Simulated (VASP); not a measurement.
# TePb: zone-centre modes, functional by functional, part 2 of 3 (continued)

How much do the zone-centre frequencies of TePb depend on the functional? The starting structure is a measured crystal structure from the Crystallography Open Database.

VASP 6.6.1.

Results so far: LDA T1u 35.0 cm⁻¹.

### Step 5. Modes with PBE

PBE, the usual starting point, adds the gradient of the density. The cell comes from a relaxation at this level, not shown (70.86 Å³).

INCAR: that of step 4 with these lines changed.

```diff
@@ -9,3 +9,3 @@
 ALGO = Normal
-GGA = PS
+GGA = PE
 NBANDS = 16
```

Input file POSCAR:

```
TePb
1.0
    0.0000000000      3.2844580590      3.2844580590
    3.2844580590      0.0000000000      3.2844580590
    3.2844580590      3.2844580590      0.0000000000
Pb Te
1 1
Direct
    0.0000000000      0.0000000000      0.0000000000
    0.5000000000      0.5000000000      0.5000000000
```

KPOINTS is that of step 4.

Started as:

```
> mpirun -np 2 vasp_std
```

Log:

```text
[banner, memory and clock lines left out]
running    2 mpi-ranks, on    1 nodes
[...]
LDA part: xc-table for (Slater+PW92), standard interpolation
 POSCAR, INCAR and KPOINTS ok, starting setup
[...]
entering main loop
       N       E                     dE             d eps       ncg     rms          rms(c)
DAV:   1     0.147057913543E+03    0.14706E+03   -0.81906E+03   512   0.105E+03
DAV:   2     0.189900632648E+01   -0.14516E+03   -0.14090E+03   568   0.294E+02
DAV:   3    -0.743396028979E+01   -0.93330E+01   -0.93012E+01   640   0.795E+01
DAV:   4    -0.766142417361E+01   -0.22746E+00   -0.22742E+00   664   0.155E+01
[...]
DAV:  12    -0.752422391187E+01   -0.28636E-06   -0.12721E-06   656   0.130E-02    0.522E-03
DAV:  13    -0.752422371088E+01    0.20099E-06   -0.29430E-07   664   0.415E-03    0.152E-03
DAV:  14    -0.752422371934E+01   -0.84590E-08   -0.93454E-08   600   0.244E-03
   1 F= -.75242237E+01 E0= -.75242237E+01  d E =-.642805E-20
 Linear response reoptimize wavefunctions to high precision
[...]
RMM:  13    -0.335944622516E+00    0.74778E-08   -0.52452E-09  1637   0.550E-05    0.120E-06
 first order change of Fermi-energy   0.58735E-03
 force on displaced ion       1 direction 1 :  -0.036   0.000   0.000
 Born effective charge ion    1 direction 1 :   5.570   0.000   0.000
 Linear response progress:
  Degree of freedom:   2/  2
       N       E                     dE             d eps       ncg     rms          rms(c)
RMM:   1    -0.497613594888E-01   -0.49761E-01    0.50884E-02  1957   0.855E-01
RMM:   2    -0.486494957001E-01    0.11119E-02   -0.93134E-04  1682   0.280E-01    0.519E-02
RMM:   3    -0.491132152326E-01   -0.46372E-03   -0.64867E-04  1825   0.126E-01    0.475E-02
RMM:   4    -0.493275579514E-01   -0.21434E-03   -0.36814E-05  1691   0.387E-02    0.231E-02
[...]
RMM:  10    -0.495303455618E-01   -0.75944E-07   -0.28221E-09  1765   0.163E-04    0.114E-05
RMM:  11    -0.495303311917E-01    0.14370E-07    0.13251E-08  1846   0.581E-05    0.383E-06
RMM:  12    -0.495303261654E-01    0.50263E-08   -0.31669E-09  1771   0.261E-05    0.497E-06
 first order change of Fermi-energy  -0.66735E-03
 force on displaced ion       2 direction 1 :  -0.021   0.000   0.000
 Born effective charge ion    2 direction 1 :  -5.557   0.000   0.000
 Born effective charges drift removed
 Linear response finished
```

The job ended after 87 s (2 MPI ranks; peak memory 0.46 GiB; 2.9 min of CPU time).

From OUTCAR (step 5):

```text
  Total        0.0022865      0.0022865      0.0022865      0.0000000      0.0000000     -0.0000000
  in kB        0.0516961      0.0516961      0.0516961      0.0000000      0.0000000     -0.0000000
  external PRESSURE =       0.0516961 kB  Pullay stress =       0.0000000 kB

 POSITION                                       TOTAL-FORCE (eV/Angst)
 -----------------------------------------------------------------------------------
      0.00000      0.00000      0.00000         0.000000     -0.000000     -0.000000
      3.28446      3.28446      3.28446        -0.000000      0.000000      0.000000
 -----------------------------------------------------------------------------------
    total drift:                                0.000000     -0.000000     -0.000000

 MACROSCOPIC STATIC DIELECTRIC TENSOR (including local field effects in DFT)
 ------------------------------------------------------
          26.877538     0.000000    -0.000000
           0.000000    26.877538    -0.000000
           0.000000     0.000000    26.877538
 ------------------------------------------------------

 MACROSCOPIC STATIC DIELECTRIC TENSOR IONIC CONTRIBUTION
 ------------------------------------------------------
        2693.759979     0.000000    -0.000000
           0.000000  2693.759979     0.000000
          -0.000000     0.000000  2693.759979
 ------------------------------------------------------

[... 1 part as in an earlier step ...]

[... 1 further part left out ...]
```

With PBE the mode is T1u 9.7 cm⁻¹, -25.3 cm⁻¹ from LDA.

### Step 6. Modes with PBEsol + D3(BJ)

D3 with Becke-Johnson damping keeps a finite attraction at short range. The cell comes from a relaxation at this level, not shown (64.09 Å³).

INCAR: that of step 5 with these lines changed.

```diff
@@ -9,3 +9,4 @@
 ALGO = Normal
-GGA = PE
+GGA = PS
+IVDW = 12
 NBANDS = 16
@@ -15,4 +16,6 @@
 KPAR = 2
-IBRION = 8
-LEPSILON = .TRUE.
+IBRION = 6
+NFREE = 2
+POTIM = 0.015
+NSW = 1
 ISIF = 2
```

Input file POSCAR:

```
TePb
1.0
    0.0000000000      3.1763091138      3.1763091138
    3.1763091138      0.0000000000      3.1763091138
    3.1763091138      3.1763091138      0.0000000000
Pb Te
1 1
Direct
    0.0000000000      0.0000000000      0.0000000000
    0.5000000000      0.5000000000      0.5000000000
```

KPOINTS is that of step 5.

Started as:

```
> mpirun -np 2 vasp_std
```

Log:

```text
[banner, memory and clock lines left out]
running    2 mpi-ranks, on    1 nodes
[...]
[... a notice as in an earlier step ...]

 LDA part: xc-table for (Slater+PW92), standard interpolation
 POSCAR, INCAR and KPOINTS ok, starting setup
[...]
entering main loop
       N       E                     dE             d eps       ncg     rms          rms(c)
DAV:   1     0.145443959459E+03    0.14544E+03   -0.86572E+03   512   0.109E+03
DAV:   2     0.108432110786E+01   -0.14436E+03   -0.14084E+03   544   0.296E+02
DAV:   3    -0.812098392495E+01   -0.92053E+01   -0.91037E+01   704   0.802E+01
DAV:   4    -0.833870061736E+01   -0.21772E+00   -0.21768E+00   592   0.151E+01
[...]
DAV:  13    -0.824197714317E+01    0.21519E-06   -0.19892E-07   664   0.327E-03    0.297E-03
DAV:  14    -0.824197718399E+01   -0.40815E-07   -0.14825E-07   768   0.403E-03    0.109E-03
DAV:  15    -0.824197719177E+01   -0.77778E-08   -0.10352E-08   440   0.829E-04
   1 F= -.90919544E+01 E0= -.90919544E+01  d E =-.433537E-24
[... from here on, the cycles between the ionic steps are left out ...]
   2 F= -.90918697E+01 E0= -.90918697E+01  d E =-.372657E-24
   3 F= -.90918697E+01 E0= -.90918697E+01  d E =-.373155E-24
   4 F= -.90918708E+01 E0= -.90918708E+01  d E =-.373011E-24
   5 F= -.90918708E+01 E0= -.90918708E+01  d E =-.376294E-24
 Finite differences progress:
  Degree of freedom:   2/  2
  Displacement:        2/  2
  Total:               4/  4
```

Wall time 23 s (2 MPI ranks); peak memory 0.37 GiB.

OUTCAR, selected parts (step 6):

```text
 Edisp (eV)   -0.84998

 Edisp (eV)   -0.84998

  Total       0.00124    -0.00318    -0.00318     0.00000     0.00000    -0.00000
  in kB       0.03110    -0.07955    -0.07955     0.00000     0.00000    -0.00000
  external pressure =       -0.04 kB  Pullay stress =        0.00 kB

 POSITION                                       TOTAL-FORCE (eV/Angst)
 -----------------------------------------------------------------------------------
      0.00000      0.00000      0.00000        -0.011155      0.000000      0.000000
      3.16131      3.17631      3.17631         0.011155      0.000000      0.000000
 -----------------------------------------------------------------------------------
    total drift:                                0.000073      0.000000      0.000000

  FREE ENERGIE OF THE ION-ELECTRON SYSTEM (eV)
  ---------------------------------------------------
  free  energy   TOTEN  =        -9.0918708212 eV

  energy  without entropy=       -9.0918708212  energy(sigma->0) =       -9.09187082

[... 1 part as in an earlier step ...]

[... 2 further parts left out ...]
[key lines of the parts left out:]
E-fermi :   6.3622
```

The last energy, forces and stress in OUTCAR belong to the last displaced cell, not to that of POSCAR.

With PBEsol + D3(BJ) the mode is T1u 50.7 cm⁻¹, +15.7 cm⁻¹ from LDA.

### Step 7. Modes with r2SCAN

r2SCAN adds the kinetic-energy density, costs more than a GGA and is run with LASPH. The cell comes from a relaxation at this level, not shown (69.82 Å³).

INCAR: that of step 6 with these lines changed.

```diff
@@ -9,4 +9,4 @@
 ALGO = Normal
-GGA = PS
-IVDW = 12
+METAGGA = R2SCAN
+LASPH = .TRUE.
 NBANDS = 16
```

Input file POSCAR:

```
TePb
1.0
    0.0000000000      3.2682443927      3.2682443927
    3.2682443927      0.0000000000      3.2682443927
    3.2682443927      3.2682443927      0.0000000000
Pb Te
1 1
Direct
    0.0000000000      0.0000000000      0.0000000000
    0.5000000000      0.5000000000      0.5000000000
```

KPOINTS is that of step 6.

Started as:

```
> mpirun -np 2 vasp_std
```

Log:

```text
[banner, memory and clock lines left out]
running    2 mpi-ranks, on    1 nodes
[...]
[... a notice as in an earlier step ...]

 LDA part: xc-table for (None), standard interpolation
 POSCAR, INCAR and KPOINTS ok, starting setup
[...]
entering main loop
       N       E                     dE             d eps       ncg     rms          rms(c)
DAV:   1     0.680632671694E+02    0.68063E+02   -0.86308E+03   512   0.111E+03
DAV:   2    -0.778524975447E+02   -0.14592E+03   -0.14163E+03   560   0.297E+02
DAV:   3    -0.868805270406E+02   -0.90280E+01   -0.89637E+01   672   0.801E+01
DAV:   4    -0.870871245639E+02   -0.20660E+00   -0.20657E+00   624   0.150E+01
[...]
DAV:  16    -0.827061738802E+02    0.84298E-07   -0.50375E-09   416   0.969E-04    0.702E-04
DAV:  17    -0.827061738599E+02    0.20339E-07   -0.14452E-09   328   0.531E-04    0.363E-04
DAV:  18    -0.827061738639E+02   -0.39638E-08   -0.25857E-10   352   0.137E-04
   1 F= -.82706174E+02 E0= -.82706174E+02  d E =-.172955E-25
[... from here on, the cycles between the ionic steps are left out ...]
   2 F= -.82706178E+02 E0= -.82706178E+02  d E =-.171784E-25
   3 F= -.82706178E+02 E0= -.82706178E+02  d E =-.172207E-25
   4 F= -.82706177E+02 E0= -.82706177E+02  d E =-.171597E-25
   5 F= -.82706177E+02 E0= -.82706177E+02  d E =-.172062E-25
 Finite differences progress:
  Degree of freedom:   2/  2
  Displacement:        2/  2
  Total:               4/  4
```

Run time: 1.7 min. Hardware: 2 MPI ranks; peak memory 0.38 GiB; 3.4 min of CPU time.

From OUTCAR (step 7):

```text
  Total        0.0045523      0.0013653      0.0013653      0.0000000     -0.0000000     -0.0000000
  in kB        0.1044637      0.0313293      0.0313293      0.0000000     -0.0000000     -0.0000000
  external PRESSURE =       0.0557075 kB  Pullay stress =       0.0000000 kB

 POSITION                                       TOTAL-FORCE (eV/Angst)
 -----------------------------------------------------------------------------------
      0.00000      0.00000      0.00000         0.000333      0.000000      0.000000
      3.25324      3.26824      3.26824        -0.000333      0.000000      0.000000
 -----------------------------------------------------------------------------------
    total drift:                                0.000080      0.000000      0.000000

  FREE ENERGIE OF THE ION-ELECTRON SYSTEM (eV)
  ---------------------------------------------------
  free  energy   TOTEN  =       -82.7061765652 eV

  energy  without entropy=      -82.7061765652  energy(sigma->0) =      -82.70617657

[... 1 part as in an earlier step ...]

[... 2 further parts left out ...]
[key lines of the parts left out:]
E-fermi :   5.2766
```

With r2SCAN the mode is T1u -8.7 cm⁻¹; T1u, real with LDA, turns imaginary. Imaginary, given as negative numbers: T1u.

### Rerun: too coarse a k mesh for the dielectric tensor

Steps 3 and 4, named below, aren't in this part.

The dielectric tensor of the phonon run in step 4 comes from a 6×6×6 mesh. It converges far more slowly with the k mesh than the energy does, because the transitions with the least energy weigh most and often lie in a small part of the zone. VASP doesn't warn of that, so only denser meshes can show it.

The rerun has a denser mesh (without the modes, to save time). Changes to INCAR:

```diff
-KPAR = 2
+KPAR = 4
-IBRION = 8
```

KPOINTS:

```
Automatic mesh
0
Gamma
18 18 18
0 0 0
```

KPAR shares the k points among the ranks. The runs of the test:

| run | k mesh | ε∞ xx | wall time |
| --- | --- | --- | --- |
| first run | 6×6×6 | 32.498 | 89 s |
| the same again | 6×6×6 | 32.498 | 1.8 min |
| test | 9×9×9 | 29.612 | 2.2 min |
| test | 12×12×12 | 30.385 | 4.3 min |
| rerun | 18×18×18 | 30.372 | 11 min |

The last two rows agree within 0.013 in ε∞, so these results are converged in this setting to about that. The first run was on 2 MPI ranks of AMD EPYC 9R45 (Zen 5), shared host. The new runs used another build of VASP 6.6.1, on 4 MPI ranks of AMD EPYC (Zen 3) in a virtual machine, shared host.

The same test was made on these other runs of the study:

| run | quantity | first | rerun | wall time, on various hosts |
| --- | --- | --- | --- | --- |
| LDA phonon run (step 3), rerun on 18×18×18 | ε∞ xx | 33.147 | 30.989 | 71 s (2 ranks) → 11 min (4 ranks) |

ε∞ xx goes from 32.498 to 30.372 (-6.5 %). The new values replace the first ones. Whatever else rests on the first run is still printed as it gave it, and may be off too.

### A fault in the set-up: too coarse a k mesh for the modes

The main run discussed here is from an earlier part, so its input isn't shown above. Steps 3 and 4, named below, aren't in this part.

The reference modes, of the phonon run of TePb at LDA with ENCUT = 450, a volume of 32.56 Å³ an atom, a 6×6×6 mesh and EDIFF = 1e-08, come from a 6×6×6 mesh. Force constants can need a much denser mesh than the energy does, above all for a soft mode, which is a small difference of large terms, or where a displacement moves states near the Fermi level. VASP doesn't warn of that.

Below, "first run" is the phonon run of TePb at LDA with ENCUT = 450, a volume of 32.56 Å³ an atom, a 6×6×6 mesh and EDIFF = 1e-08, whose input and log are not printed here. The reruns have denser meshes, and leave the response to a field out to save time. Changes from the first run's INCAR to the rerun's:

```diff
-LEPSILON = .TRUE.
```

The runs side by side (optical modes are numbered from each first run's own lowest and followed by their patterns; imaginary ones are negative):

| run | k mesh | optical mode 1 (cm⁻¹) | wall time |
| --- | --- | --- | --- |
| first run | 6×6×6 | 35.0 | 71 s on 2 ranks |
| the same again | 6×6×6 | 35.0 | 2.3 min on 2 ranks |
| test | 8×8×8 | 43.8 | 59 s on 2 ranks |
| test | 10×10×10 | 46.8 | 2.2 min on 2 ranks |
| test | 12×12×12 | 47.8 | 2 min on 2 ranks |
| rerun | 16×16×16 | 48.4 | 4.1 min on 4 ranks |

The last three rows agree within 1.7 cm⁻¹, so the tabulated values have converged to about that. The first run was on 2 MPI ranks of AMD EPYC 9R45 (Zen 5), shared host. The later ones used another build of VASP 6.6.1, on AMD EPYC (Zen 3 and Zen 4) in virtual machines on shared hosts, so their times compare only roughly.

The following had the same fault, and got the rerun's setting too:

| run | quantity | first | rerun | wall time of the rerun |
| --- | --- | --- | --- | --- |
| LDA phonon run, POSCAR's first vector 4.569 Å (step 3) | optical mode 1 (cm⁻¹) | 9.0 | 31.4 | 4.1 min on 4 ranks |
| PBEsol phonon run, POSCAR's first vector 4.557 Å (step 4) | optical mode 1 (cm⁻¹) | 33.4 | 45.0 | 3.6 min on 4 ranks |
| PBE phonon run, POSCAR's first vector 4.645 Å (step 5) | optical mode 1 (cm⁻¹) | 9.7 | 26.5 | 3.6 min on 4 ranks |
| PBEsol with D3(BJ) phonon run, POSCAR's first vector 4.492 Å (step 6) | optical mode 1 (cm⁻¹) | 50.7 | 61.1 | 7.9 min on 2 ranks |
| r2SCAN phonon run, POSCAR's first vector 4.622 Å (step 7) | optical mode 1 (cm⁻¹) | -8.7 | 21.1 | 12 min on 4 ranks |

Optical mode 1 goes from 35.0 to 48.4 cm⁻¹ (+38.1 %). The rerun replaces the reference's values. Runs above that weren't repeated still carry their own mesh's error, and shouldn't be taken as converged.

[end of part 2 of 3]

[Lines on the potential files, build, host, timing and source positions are cut from VASP's logs without a mark.]

[Logs are printed without paths, hosts, clocks, repeated set-up lines and the standing remarks that a program may print on its own settings, such as how far it seeks lower states.]

[Hosts, paths, dates, database ids (printed as entryN), source tags and the programs' standing remarks are cut or masked in the printed files.]
